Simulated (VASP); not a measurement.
# FeO in VASP: notebook

The runs below take FeO through single point, with PBE.

All numbers are computed with VASP 6.6.1; they aren't measurements. Logs are shortened: lines on timing, memory, paths and dates and some standing lists are left out, and cuts for length are marked.

### 1 The cell of the first run

The cell holds a wire or tube with vacuum around it, 20 atoms: a = 16.600 Å, b = 15.800 Å, c = 2.948 Å, α = 90.00°, β = 90.00°, γ = 90.00°.

### 2 Single point, PBE, collinear spin, ferromagnetic start

INCAR

```
PREC = Accurate ; ENCUT = 520
EDIFF = 1E-7 ; ISMEAR = 0
SIGMA = 0.05 ; LREAL = Auto
LASPH = True ; NELM = 150
ALGO = Normal ; ISIF = 2
LWAVE = False ; LCHARG = False
ISPIN = 2 ; MAGMOM = 3.79 3.79 3.79 3.79 3.79 3.79 3.79 3.79 3.79 3.79 0.35 0.35 0.35 0.35 0.35 0.35 0.35 0.35 0.35 0.35
LORBIT = 11 ; LMAXMIX = 4
GGA = PE ; NBANDS = 90
LUSENCCL = False
```

KPOINTS

```
Automatic mesh
0
Gamma
  1 1 11
```

POSCAR

```
FeO
1.0
   16.6000000000      0.0000000000      0.0000000000
    0.0000000000     15.8000000000      0.0000000000
    0.0000000000      0.0000000000      2.9475095887
Fe O
10 10
Direct
    0.5582903607      0.5582564575      0.0000000000
    0.5483140910      0.3126170126      0.0000000000
    0.4516859090      0.6873829874      0.5000000000
    0.4417096393      0.4417435425      0.5000000000
    0.2902802381      0.4322826026      0.5000000000
    0.6269079187      0.6773092911      0.5000000000
    0.6983103418      0.4013076335      0.5000000000
    0.3016896582      0.5986923665      0.0000000000
    0.3730920813      0.3226907089      0.0000000000
    0.7097197619      0.5677173974      0.0000000000
    0.2436502884      0.5579420046      0.5000000000
    0.6405198816      0.5163525759      0.5000000000
    0.6255641530      0.3084227774      0.5000000000
    0.3744358470      0.6915772226      0.0000000000
    0.3594801184      0.4836474241      0.0000000000
    0.7563497116      0.4420579954      0.0000000000
    0.5484886378      0.7056579411      0.0000000000
    0.5196289350      0.4311943976      0.0000000000
    0.4803710650      0.5688056024      0.5000000000
    0.4515113622      0.2943420589      0.5000000000
```

Potentials or basis: VASP PAW PBE potentials, release 64 (Fe, O).

Run with:

```sh
$ cat potpaw_PBE.64/Fe/POTCAR potpaw_PBE.64/O/POTCAR > POTCAR
$ mpirun -np 1 vasp_std > vasp.out
```

OUTCAR:

```text
PREC = Accurate
   ENCUT = 520
   EDIFF = 1E-7
   ISMEAR = 0
   LREAL = Auto
   LASPH = True
   NELM = 150
   ISIF = 2
   ISPIN = 2
   LORBIT = 11
   GGA = PE

 ion  position               nearest neighbor table
   1  0.558  0.558  0.000-  19 1.97  19 1.97  18 2.11  12 2.12  12 2.12  17 2.33  10 2.52   6 2.65
                             6 2.65   4 3.05   4 3.05   3 3.08   3 3.08
   2  0.548  0.313  0.000-  18 1.93  13 1.95  13 1.95  20 2.20  20 2.20   9 2.91   4 3.08   4 3.08

   3  0.452  0.687  0.500-  19 1.93  14 1.95  14 1.95  17 2.20  17 2.20   6 2.91   1 3.08   1 3.08

   4  0.442  0.442  0.500-  18 1.97  18 1.97  19 2.11  15 2.12  15 2.12  20 2.33   5 2.52   9 2.65
                             9 2.65   1 3.05   1 3.05   2 3.08   2 3.08
   5  0.290  0.432  0.500-  15 2.04  15 2.04  11 2.13   4 2.52   9 2.66   9 2.66   8 3.02   8 3.02

   6  0.627  0.677  0.500-  17 2.02  17 2.02   1 2.65   1 2.65  10 2.66  10 2.66   3 2.91
   7  0.698  0.401  0.500-  16 1.87  16 1.87  13 1.90  12 2.06  10 3.02  10 3.02
   8  0.302  0.599  0.000-  11 1.87  11 1.87  14 1.90  15 2.06   5 3.02   5 3.02
   9  0.373  0.323  0.000-  20 2.02  20 2.02   4 2.65   4 2.65   5 2.66   5 2.66   2 2.91
  10  0.710  0.568  0.000-  12 2.04  12 2.04  16 2.13   1 2.52   6 2.66   6 2.66   7 3.02   7 3.02

  11  0.244  0.558  0.500-   8 1.87   8 1.87   5 2.13
  12  0.641  0.516  0.500-  10 2.04  10 2.04   7 2.06   1 2.12   1 2.12
  13  0.626  0.308  0.500-   7 1.90   2 1.95   2 1.95
  14  0.374  0.692  0.000-   8 1.90   3 1.95   3 1.95
  15  0.359  0.484  0.000-   5 2.04   5 2.04   8 2.06   4 2.12   4 2.12
  16  0.756  0.442  0.000-   7 1.87   7 1.87  10 2.13
  17  0.548  0.706  0.000-   6 2.02   6 2.02   3 2.20   3 2.20   1 2.33
  18  0.520  0.431  0.000-   2 1.93   4 1.97   4 1.97   1 2.11
  19  0.480  0.569  0.500-   3 1.93   1 1.97   1 1.97   4 2.11
  20  0.452  0.294  0.500-   9 2.02   9 2.02   2 2.20   2 2.20   4 2.33

  LATTYP: Found a simple orthorhombic cell.
 ALAT       =     2.9475095887
 B/A-ratio  =     5.3604575403
 C/A-ratio  =     5.6318731120

  Lattice vectors:

 A1 = (   0.0000000000,   0.0000000000,  -2.9475095887)
 A2 = (   0.0000000000,  15.8000000000,   0.0000000000)
 A3 = (  16.6000000000,   0.0000000000,   0.0000000000)

Analysis of symmetry for initial positions (statically):
=====================================================================
 Subroutine PRICEL returns:
 Original cell was already a primitive cell.

 Routine SETGRP: Setting up the symmetry group for a
 simple orthorhombic supercell.

 Subroutine GETGRP returns: Found  4 space group operations
 (whereof  2 operations were pure point group operations)
 out of a pool of  8 trial point group operations.

The static configuration has the point symmetry C_1h.
[... 192 lines left out ...]
  free energy    TOTEN  =      -143.74856484 eV

  energy without entropy =     -143.73532534  energy(sigma->0) =     -143.74194509

 E-fermi :  -2.0960     XC(G=0):  -4.1599

 val. band max:       -2.1231331843   @ k =   0.0000   0.0000   0.1818
 cond. band min:      -2.0830468480   @ k =   0.0000   0.0000   0.0909
 fundamental gap:      0.0400863363
 Fermi energy:        -2.0959642027

 spin component 1

 k-point     1 :       0.0000    0.0000    0.0000
  band No.  band energies     occupation
      1     -22.1333      1.00000
      2     -21.8843      1.00000
      3     -21.4101      1.00000
      4     -21.3679      1.00000
      5     -21.0244      1.00000
      6     -20.8380      1.00000
[... 499 lines left out ...]
     81      -3.3415      1.00000
     82      -3.3073      1.00000
 Fermi energy:        -2.0959642027

 spin component 2

 k-point     1 :       0.0000    0.0000    0.0000
  band No.  band energies     occupation
      1     -21.5571      1.00000
      2     -21.2832      1.00000
      3     -20.8360      1.00000
      4     -20.8188      1.00000
      5     -20.4377      1.00000
      6     -20.2314      1.00000
[... 499 lines left out ...]
     81      -0.3859      0.00000
     82      -0.3737      0.00000
 [bands above 82 left out]

------------------------ aborting loop because EDIFF is reached ----------------------------------------

  FORCE on cell =-STRESS in cart. coord.  units (eV):
  Direction    XX          YY          ZZ          XY          YZ          ZX
  --------------------------------------------------------------------------------------
  -------------------------------------------------------------------------------------
  Total        0.5547222      0.2361426      0.9799293      0.0685950      0.0000000      0.0000000
  in kB        1.1496502      0.4894006      2.0308831      0.1421617      0.0000000      0.0000000
  external PRESSURE =       1.2233113 kB  Pullay stress =       0.0000000 kB

 VOLUME and BASIS-vectors are now :
 -----------------------------------------------------------------------------
  energy-cutoff  :      520.00
  volume of cell :      773.07
      direct lattice vectors                 reciprocal lattice vectors
    16.600000000  0.000000000  0.000000000     0.060240964  0.000000000  0.000000000
     0.000000000 15.800000000  0.000000000     0.000000000  0.063291139  0.000000000
     0.000000000  0.000000000  2.947509589     0.000000000  0.000000000  0.339269465

 POSITION                                       TOTAL-FORCE (eV/Angst)
 -----------------------------------------------------------------------------------
      9.26762      8.82045      0.00000         0.026662     -0.004496      0.000000
      9.10201      4.93935      0.00000        -0.034950     -0.044998      0.000000
      7.49799     10.86065      1.47375         0.034950      0.044998      0.000000
      7.33238      6.97955      1.47375        -0.026662      0.004496      0.000000
      4.81865      6.83007      1.47375        -0.021278      0.003303      0.000000
     10.40667     10.70149      1.47375         0.010897     -0.001293      0.000000
[... 12 lines left out ...]
      7.97416      8.98713      1.47375        -0.030565     -0.021845      0.000000
      7.49509      4.65060      1.47375        -0.001905     -0.001306      0.000000
 -----------------------------------------------------------------------------------
    total drift:                                0.000000     -0.000000      0.000000

  FREE ENERGIE OF THE ION-ELECTRON SYSTEM (eV)
  ---------------------------------------------------
  free  energy   TOTEN  =      -143.7485648401 eV

  energy  without entropy=     -143.7353253420  energy(sigma->0) =     -143.74194509

 total charge

# of ion       s       p       d       tot
------------------------------------------
    1        0.358   0.487   6.103   6.948
    2        0.348   0.454   5.994   6.796
    3        0.348   0.454   5.994   6.796
    4        0.358   0.487   6.103   6.948
    5        0.363   0.368   6.093   6.824
    6        0.362   0.358   6.102   6.822
[... 12 lines left out ...]
   19        1.569   3.457   0.000   5.026
   20        1.567   3.378   0.000   4.945
--------------------------------------------------
tot         19.356  38.526  60.618 118.500

 magnetization (x)

# of ion       s       p       d       tot
------------------------------------------
    1        0.017   0.017   3.318   3.352
    2        0.031   0.052   3.586   3.669
    3        0.031   0.052   3.586   3.669
    4        0.017   0.017   3.318   3.352
    5        0.021   0.026   3.241   3.288
    6        0.011   0.001   3.171   3.183
[... 12 lines left out ...]
   19        0.024   0.273   0.000   0.297
   20        0.021   0.271   0.000   0.292
--------------------------------------------------
tot          0.428   3.235  33.639  37.301
```

stdout:

```text
[vt-gpu-o9-0:10970] opal_ifinit: socket() failed with errno=97
 Offloading initialized ...    1 GPUs detected
 POSCAR found type information on POSCAR FeO
 POSCAR found :  2 types and      20 ions
 scaLAPACK will be used selectively (only on CPU)
[... 20 lines left out ...]
|     is unoccupied at all k-points. It is always recommended to include      |
|     a few unoccupied bands to accelerate the convergence of                 |
|     molecular-dynamics runs (even for insulators or semiconductors),        |
|     since the presence of unoccupied bands improves wavefunction            |
|     prediction and helps to suppress 'band-crossings'.                      |
|                                                                             |
 -----------------------------------------------------------------------------
```

Run time: 14 min. Hardware: 1 × NVIDIA H100 80GB with 1 thread of Intel Xeon Platinum 8481C at 2.70GHz (Sapphire Rapids), shared host; peak memory 2 GiB.

What came out:

- Free energy: -143.7486 eV
- Largest force: 0.091 eV/Å
- Net moment: 38.84 μB per cell
- Site moments: Fe +3.35, +3.67, +3.29, +3.18, +3.61 (equal values listed once); O +0.35, +0.33, +0.29, +0.30 (equal values listed once) μB
- Valence electrons inside the program's atomic spheres: Fe 6.95, 6.80, 6.82 (equal values listed once); O 4.97, 4.99, 4.98, 4.95, 5.03 (equal values listed once)

Forces in eV/Å, atoms in the order of the input:
```
Fe   0.027 -0.004  0.000
Fe  -0.035 -0.045  0.000
Fe   0.035  0.045  0.000
Fe  -0.027  0.004  0.000
Fe  -0.021  0.003  0.000
Fe   0.011 -0.001  0.000
Fe  -0.031 -0.017  0.000
Fe   0.031  0.017  0.000
Fe  -0.011  0.001  0.000
Fe   0.021 -0.003  0.000
O   -0.087 -0.027  0.000
O   -0.012  0.041  0.000
O    0.022 -0.044  0.000
O   -0.022  0.044  0.000
O    0.012 -0.041  0.000
O    0.087  0.027  0.000
O    0.002  0.001  0.000
O    0.031  0.022  0.000
O   -0.031 -0.022  0.000
O   -0.002 -0.001  0.000
```

Caveat: the highest band isn't always empty, so the run may have too few bands; the run started ferromagnetic, and an antiferromagnetic order may lie lower in energy.

### 3 Single point, PBE, collinear spin, ferromagnetic start

This run uses another cell than the first one.

INCAR

```
SYSTEM = FeO
PREC = Accurate ; ENCUT = 520
EDIFF = 1E-6 ; ISMEAR = 0
SIGMA = 0.05 ; LREAL = Auto
LASPH = .True. ; NELM = 150
ALGO = Normal ; ISIF = 2
LWAVE = .False. ; LCHARG = .False.
ISPIN = 2 ; MAGMOM = 3.79 3.79 3.79 3.79 3.79 3.79 3.79 3.79 3.79 3.79 0.35 0.35 0.35 0.35 0.35 0.35 0.35 0.35 0.35 0.35
LORBIT = 11 ; LMAXMIX = 4
GGA = PE ; NBANDS = 90
LUSENCCL = .False.
```

KPOINTS

```
regular mesh
0
Gamma
  1 1 11
  0 0 0
```

POSCAR

```
FeO
1.0
   16.6000000000      0.0000000000      0.0000000000
    0.0000000000     15.8000000000      0.0000000000
    0.0000000000      0.0000000000      3.0467992886
Fe O
10 10
Direct
    0.5458855315      0.5681776088      0.0000000000
    0.5458855315      0.2954671736      0.0000000000
    0.4541144685      0.7045328264      0.5000000000
    0.4541144685      0.4318223912      0.5000000000
    0.2705723427      0.4318223912      0.5000000000
    0.6376565944      0.7045328264      0.5000000000
    0.6376565944      0.4318223912      0.5000000000
    0.3623434056      0.5681776088      0.0000000000
    0.3623434056      0.2954671736      0.0000000000
    0.7294276573      0.5681776088      0.0000000000
    0.2705723427      0.5681776088      0.5000000000
    0.6376565944      0.5681776088      0.5000000000
    0.6376565944      0.2954671736      0.5000000000
    0.3623434056      0.7045328264      0.0000000000
    0.3623434056      0.4318223912      0.0000000000
    0.7294276573      0.4318223912      0.0000000000
    0.5458855315      0.7045328264      0.0000000000
    0.5458855315      0.4318223912      0.0000000000
    0.4541144685      0.5681776088      0.5000000000
    0.4541144685      0.2954671736      0.5000000000
```

Potentials or basis: VASP PAW PBE potentials, release 64 (Fe, O).

Run with:

```sh
$ cat potpaw_PBE.64/Fe/POTCAR potpaw_PBE.64/O/POTCAR > POTCAR
$ mpirun -np 1 vasp_std > vasp.out
```

Run time: 27 min. Hardware: 1 × NVIDIA H100 80GB with 1 thread of Intel Xeon Platinum 8481C at 2.70GHz (Sapphire Rapids), shared host; peak memory 2 GiB.

It converged, with:

```
Free energy                                           : -138.8571 eV
Largest force                                         : 3.299 eV/Å
Net moment                                            : 40.00 μB per cell
Site moments                                          : Fe +3.62, +3.54, +3.43, +3.33, +3.80 (equal values listed once); O +0.48, +0.30, +0.31, +0.22, +0.33 (equal values listed once) μB
Valence electrons inside the program's atomic spheres : Fe 6.73, 6.58, 6.57, 6.61, 6.60 (equal values listed once); O 4.83, 4.98, 4.82, 4.93, 5.00 (equal values listed once)
```

Forces in eV/Å, atoms in the order of the input:
```
Fe  -0.201  0.378  0.000
Fe   2.115  0.598  0.000
Fe  -2.115 -0.598  0.000
Fe   0.201 -0.378  0.000
Fe   0.832  1.415  0.000
Fe  -0.499 -1.264  0.000
Fe   2.719 -1.863  0.000
Fe  -2.719  1.863  0.000
Fe   0.499  1.264  0.000
Fe  -0.832 -1.415  0.000
O    1.849 -2.552  0.000
O    0.237  0.480  0.000
O   -3.208  0.771  0.000
O    3.208 -0.771  0.000
O   -0.237 -0.480  0.000
O   -1.849  2.552  0.000
O    0.209  0.399  0.000
O   -0.360  0.070  0.000
O    0.360 -0.070  0.000
O   -0.209 -0.399  0.000
```

Levels at points of the mesh, in eV from the Fermi level:
Spin up:
| k point | band 82 | band 83 | band 84 | band 85 | band 86 |
| --- | --- | --- | --- | --- | --- |
| (0.00, 0.00, 0.00) | -1.20 | -1.04 | -1.01 | -0.94 | -0.74 |
Spin down:
```csv
k point,band 47,band 48,band 49,band 50,band 51,band 52,band 53,band 54
"(0.00, 0.00, 0.00)",-0.27,-0.25,-0.18,-0.03,-0.02,0.04,0.07,0.12
```

Caveat: the highest band isn't always empty, so the run may have too few bands; the run started ferromagnetic, and an antiferromagnetic order may lie lower in energy.

A closer look at the VASP input:

There is a warning in the output of the VASP runs behind these results:

```
Your highest band is occupied at some k-points! Unless you are
performing a calculation for an insulator or semiconductor, without
unoccupied bands, you have included TOO FEW BANDS!! Please increase
the parameter NBANDS in file INCAR to ensure that the highest band
is unoccupied at all k-points. It is always recommended to include
a few unoccupied bands to accelerate the convergence of
molecular-dynamics runs (even for insulators or semiconductors),
since the presence of unoccupied bands improves wavefunction
prediction and helps to suppress 'band-crossings'.
```

With so few bands the highest one wasn't always empty. A run without an empty band can't tell whether further states should be occupied, and if they should, its results are off.

Each run in the table below was done again with the change shown and all else as before. The warning no longer appears.

| run | change | quantity | first run | second run |
| --- | --- | --- | --- | --- |
| FeO, PBE, 1×1×11 mesh, input cell of 39.96 Å³ per atom | NBANDS 90 → 126 | size of the cell's net moment (μB) | 40.00 | 41.66 |
| FeO, PBE, 1×1×11 mesh, input cell of 38.65 Å³ per atom | NBANDS 90 → 126 | largest force on an atom (eV/Å) | 0.091 | 0.091 |

As far as this setting goes, the second runs' values are the better ones. The other settings and the input cells are as before, and weren't tested. What the text above works out from the first values needs another look. Some second runs also end with a different moment, so part of their change may come from a different magnetic state.

All runs used VASP 6.6.1, the later ones in a build with local bug fixes. The second runs took 51 min to 63 min each on one core of an Intel Xeon, on a shared host.
